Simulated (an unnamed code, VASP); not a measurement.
# Cross-check of WSeS between VASP and the unnamed code, part 2 of 2

One calculation is typed for both programs; each brings its own data sets. How far apart do they land? Of the first pair: The structure shown is the start of the unnamed-code relaxation below; VASP solves that cell, so the two are compared at the walk's first step.

VASP 6.6.1 and the unnamed code.

So far: The structure; the unnamed code: relaxation, PBE; VASP: single point, PBE, start cell, pair 1.

### Step 3. VASP: single point, PBE, start cell, pair 1 (continued)

Level of this step: PBE, no spin polarisation; plane waves and PAW (W, Se, S) (VASP).

Numbers of over 12 decimals in the logs are rounded to 6 here.

OUTCAR, selected parts (step 3):

```text
ion  position               nearest neighbor table
   1  0.000  0.000  0.319-   3 2.46   3 2.46   3 2.46   2 2.57   2 2.57   2 2.57
   2  0.667  0.333  0.263-   1 2.57   1 2.57   1 2.57
   3  0.667  0.333  0.370-   1 2.46   1 2.46   1 2.46

  LATTYP: Found a hexagonal cell.
 ALAT       =     3.3143000000
 C/A-ratio  =     9.1527305917

 Subroutine GETGRP returns: Found  6 space group operations
 (whereof  6 operations were pure point group operations)

The static configuration has the point symmetry C_3v.

 Found     12 irreducible k-points:

   k-points           NKPTS =     12   k-points in BZ     NKDIM =     12   number of bands    NBANDS=     15

   dimension x,y,z NGX =    28 NGY =   28 NGZ =  240
   dimension x,y,z NGXF=    56 NGYF=   56 NGZF=  480

   ENCUT  =  520.0 eV  38.22 Ry    6.18 a.u.   6.16  6.16 56.40*2*pi/ulx,y,z

   NELECT =      18.0000    total number of electrons

 k-points in reciprocal lattice and weights: Automatic mesh
   0.00000000  0.00000000  0.00000000       0.012
   0.11111111  0.00000000  0.00000000       0.074
   0.22222222  0.00000000  0.00000000       0.074
   0.33333333  0.00000000  0.00000000       0.074
   0.44444444  0.00000000  0.00000000       0.074
   0.11111111  0.11111111  0.00000000       0.074
   0.22222222  0.11111111  0.00000000       0.148
   0.33333333  0.11111111  0.00000000       0.148
   0.44444444  0.11111111  0.00000000       0.074
   0.22222222  0.22222222  0.00000000       0.074
   0.33333333  0.22222222  0.00000000       0.148
   0.33333333  0.33333333  0.00000000       0.025

 dipolmoment           0.000000      0.000000      0.037100 electrons x Angstroem

 average (electrostatic) potential at core
       1 -49.2090       2 -61.5337       3 -94.7321

 E-fermi :  -2.5430

 k-point     1 :       0.0000    0.0000    0.0000
  band No.  band energies     occupation
    ...
      5      -5.9517      2.00000
      6      -5.3614      2.00000
      7      -4.6269      2.00000
      8      -4.6269      2.00000
      9      -3.3009      2.00000
     10      -0.5869      0.00000
     11      -0.5869      0.00000
     12      -0.3775      0.00000
     13      -0.3775      0.00000
     14       0.9967      0.00000
    ...

 k-point     2 :       0.1111    0.0000    0.0000
  band No.  band energies     occupation
    ...
      5      -5.8308      2.00000
      6      -5.7037      2.00000
      7      -4.8527      2.00000
      8      -4.6103      2.00000
      9      -3.4156      2.00000
     10      -0.9285      0.00000
     11      -0.7316      0.00000
     12      -0.5990      0.00000
     13      -0.2517      0.00000
     14       1.4581      0.00000
    ...

 k-point     3 :       0.2222    0.0000    0.0000
  band No.  band energies     occupation
    ...
      5      -6.5424      2.00000
      6      -5.7822      2.00000
      7      -5.0261      2.00000
      8      -4.8573      2.00000
      9      -3.8945      2.00000
     10      -1.3153      0.00000
     11      -0.9268      0.00000
     12      -0.5591      0.00000
     13       0.3145      0.00000
     14       2.1518      0.00000
    ...

  Total       -2.4824768     -2.4824768     -1.9550386     -0.0000000     -0.0000000      0.0000000
  in kB      -13.7828496    -13.7828497    -10.8544832     -0.0000000     -0.0000000      0.0000000
  external PRESSURE =     -12.8067275 kB  Pullay stress =       0.0000000 kB

  energy-cutoff  :      520.00
  volume of cell :      288.57
      direct lattice vectors                 reciprocal lattice vectors
     3.314300000  0.000000000  0.000000000     0.301722837  0.174199761  0.000000000
    -1.657150000  2.870268000  0.000000000     0.000000000  0.348399522  0.000000000
     0.000000000  0.000000000 30.334895000     0.000000000  0.000000000  0.032965336

 POSITION                                       TOTAL-FORCE (eV/Angst)
 -----------------------------------------------------------------------------------
      0.00000      0.00000      9.69065         0.000000     -0.000000      0.046036
      1.65715      0.95676      7.96954        -0.000000      0.000000      0.571103
      1.65715      0.95676     11.23699         0.000000     -0.000000     -0.617139
 -----------------------------------------------------------------------------------
    total drift:                               -0.000000      0.000000      0.000022

  FREE ENERGIE OF THE ION-ELECTRON SYSTEM (eV)
  ---------------------------------------------------
  free  energy   TOTEN  =       -22.6124711231 eV

  energy  without entropy=      -22.6124710918  energy(sigma->0) =      -22.61247111

 vacuum level on the upper side and lower side of the slab         2.486         1.780

 total charge
# of ion       s       p       d       tot
------------------------------------------
    1        0.525   0.603   4.081   5.209
    2        1.476   2.326   0.060   3.863
    3        1.356   2.329   0.000   3.684
--------------------------------------------------
tot          3.356   5.258   4.142  12.756

[... 3 further parts left out ...]
```

This run has no spin polarisation, so a moment on W, if there is one, isn't seen. The gap is read on the k-mesh alone, so it is an upper bound where the band edges lie off the mesh. The data set W keeps the semicore shell frozen, which is cheaper and a little less accurate.

### Step 4. Side by side

Known differences besides the potentials themselves: the unnamed code cuts the interaction across the vacuum, VASP repeats the sheet with a dipole correction (LDIPOL); the data sets hold 36 valence electrons in the unnamed code (on its default PAW (the set named soft_2) files) and 18 in VASP; the cutoff is 420 eV in the unnamed code and 520 eV in VASP. Total energies have different zeros and are not compared.

Forces (eV/Å; atoms numbered as in POSCAR):

```csv
atom,"unnamed code x, y, z","VASP x, y, z"
W1,"0.000, 0.000, 0.028","0.000, 0.000, 0.046"
Se2,"0.000, 0.000, 0.512","0.000, 0.000, 0.571"
S3,"0.000, 0.000, -0.540","0.000, 0.000, -0.617"
```

The forces differ by 33 meV/Å r.m.s., which is 11.8 % of the r.m.s. force of 0.281 eV/Å (both taken over all components). Where the cell holds vacuum, a pressure given here is an average over it and none of the material.

### Step 5. The unnamed code: relaxation, PBE

This run makes the geometry at which the two programs are then compared.

The structure compared here is the end of the unnamed-code relaxation.

This is the run of step 2 again, met here at its other cell.

### Step 6. VASP: single point, PBE, relaxed cell, pair 2

The same cell, functional, mesh and smearing now go to VASP, with its own data sets.

INCAR reads:

```
SYSTEM = WSeS
PREC = Accurate
ENCUT = 520
EDIFF = 1E-06
NELM = 120
ISMEAR = -1
SIGMA = 0.05
LREAL = .FALSE.
ALGO = Normal
GGA = PE
NBANDS = 15
LASPH = .TRUE.
LORBIT = 11
LWAVE = .FALSE.
LCHARG = .FALSE.
ISIF = 2
LDIPOL = .TRUE.
IDIPOL = 3
DIPOL = 0.5 0.5 0.318
LVHAR = .TRUE.
GGA_COMPAT = .FALSE.
EFERMI = MIDGAP
NELMDL = -8
KPAR = 2
```

POSCAR reads:

```
WSeS
1.0
    3.2529504460      0.0000000028      0.0000000000
   -1.6264752255      2.8171377221      0.0000000000
    0.0000000000      0.0000000000     30.3348948149
W Se S
1 1 1
Direct
    0.0000000000      0.0000000000      0.3194617807
    0.6666666667      0.3333333333      0.2630160237
    0.6666666667      0.3333333333      0.3701275345
```

KPOINTS reads:

```
Automatic mesh
0
Gamma
9 9 1
0 0 0
```

The projector-augmented-wave data sets are W, Se and S (PBE family, release 64).

Run with:

```console
mpirun -np 2 vasp_std
```

The log of the run:

```text
[... set-up lines as in an earlier step ...]
 entering main loop
       N       E                     dE             d eps       ncg     rms          rms(c)
DAV:   1     0.137135703959E+03    0.13714E+03   -0.56381E+03   360   0.839E+02
DAV:   2    -0.520098189193E+01   -0.14234E+03   -0.13200E+03   598   0.156E+02
DAV:   3    -0.235605563916E+02   -0.18360E+02   -0.18178E+02   514   0.712E+01
DAV:   4    -0.239583521767E+02   -0.39780E+00   -0.39604E+00   473   0.134E+01
[...]
DAV:  25    -0.226692267486E+02   -0.29780E-05   -0.59526E-08   348   0.658E-04    0.283E-04
DAV:  26    -0.226692288808E+02   -0.21322E-05   -0.62655E-08   348   0.639E-04    0.251E-04
DAV:  27    -0.226692298367E+02   -0.95591E-06   -0.16137E-08   362   0.434E-04
   1 F= -.22669230E+02 E0= -.22669230E+02  d E =-.518408E-08
```

Parts of OUTCAR (step 6):

```text
  Total       -0.2232542     -0.2232542     -0.1952381      0.0000000     -0.0000000      0.0000000
  in kB       -1.2867145     -1.2867145     -1.1252452      0.0000000     -0.0000000      0.0000000
  external PRESSURE =      -1.2328914 kB  Pullay stress =       0.0000000 kB

 POSITION                                       TOTAL-FORCE (eV/Angst)
 -----------------------------------------------------------------------------------
      0.00000      0.00000      9.69084        -0.000000     -0.000000      0.028197
      1.62648      0.93905      7.97856         0.000000     -0.000000      0.041262
      1.62648      0.93905     11.22778         0.000000      0.000000     -0.069459
 -----------------------------------------------------------------------------------
    total drift:                               -0.000000      0.000000     -0.000079

  FREE ENERGIE OF THE ION-ELECTRON SYSTEM (eV)
  ---------------------------------------------------
  free  energy   TOTEN  =       -22.6692298367 eV

  energy  without entropy=      -22.6692298315  energy(sigma->0) =      -22.66922983

[... 1 part as in an earlier step ...]

[... 2 further parts left out ...]
[key lines of the parts left out:]
E-fermi :  -2.3714
```

### Step 7. Side by side

What differs besides the data sets and the points named for the pairs above, as far as they apply: the data sets hold 36 valence electrons in the unnamed code (on its default PAW (the set named soft_2) files) and 18 in VASP. Total energies have different zeros and are not compared.

Compared:

```csv
quantity,unnamed code,VASP,difference
gap on the k mesh (eV),1.694,1.683,+0.011
```

Forces (eV/Å; atoms numbered as in POSCAR):

```csv
atom,"unnamed code x, y, z","VASP x, y, z"
W1,"0.000, 0.000, 0.009","0.000, 0.000, 0.028"
Se2,"0.000, 0.000, -0.006","0.000, 0.000, 0.041"
S3,"0.000, 0.000, -0.003","0.000, 0.000, -0.069"
```

The forces differ by 28 meV/Å r.m.s., where the r.m.s. force is 0.004 eV/Å in the unnamed code and 0.029 eV/Å in VASP: the atoms lie near their places of rest in the unnamed code, so a percentage would say little (all taken over all components). A gap on the mesh is an upper bound, since the band edges may lie between its points; neither run holds spin-orbit coupling, which can move the band edges of a compound of W. Where the cell holds vacuum, a pressure given here is an average over it and none of the material.

### Step 8. What came out

```
r.m.s. force difference (single point, PBE, start cell, pair 1)   : 12 % of the r.m.s. force
r.m.s. force difference (single point, PBE, relaxed cell, pair 2) : 28 meV/Å
```

**Reading.** The r.m.s. force difference is 12 % of the r.m.s. force (single point, PBE, start cell, pair 1), beyond the 3 % picked in this series as the mark of a large difference. The data sets hold unlike numbers of valence electrons (36 in the unnamed code and 18 in VASP), so part of the differences may come from the potentials. What causes the difference of the single point, PBE, start cell, pair 1 pair stays open here. What causes the difference of the single point, PBE, relaxed cell, pair 2 pair stays open here. 1 further pair of this series is not shown here. How closely two codes agree says nothing of how well the functional describes the real material.

[Lines on the potential files, build, host, timing and source positions are cut from VASP's logs without a mark.]

[Logs are printed without paths, hosts, clocks, repeated set-up lines and the standing remarks that a program may print on its own settings, such as how far it seeks lower states.]

[Hosts, paths, dates, database ids (printed as entryN), source tags and the programs' standing remarks are cut or masked in the printed files.]

[VASP runs that did not converge can be left out without a line of their own.]
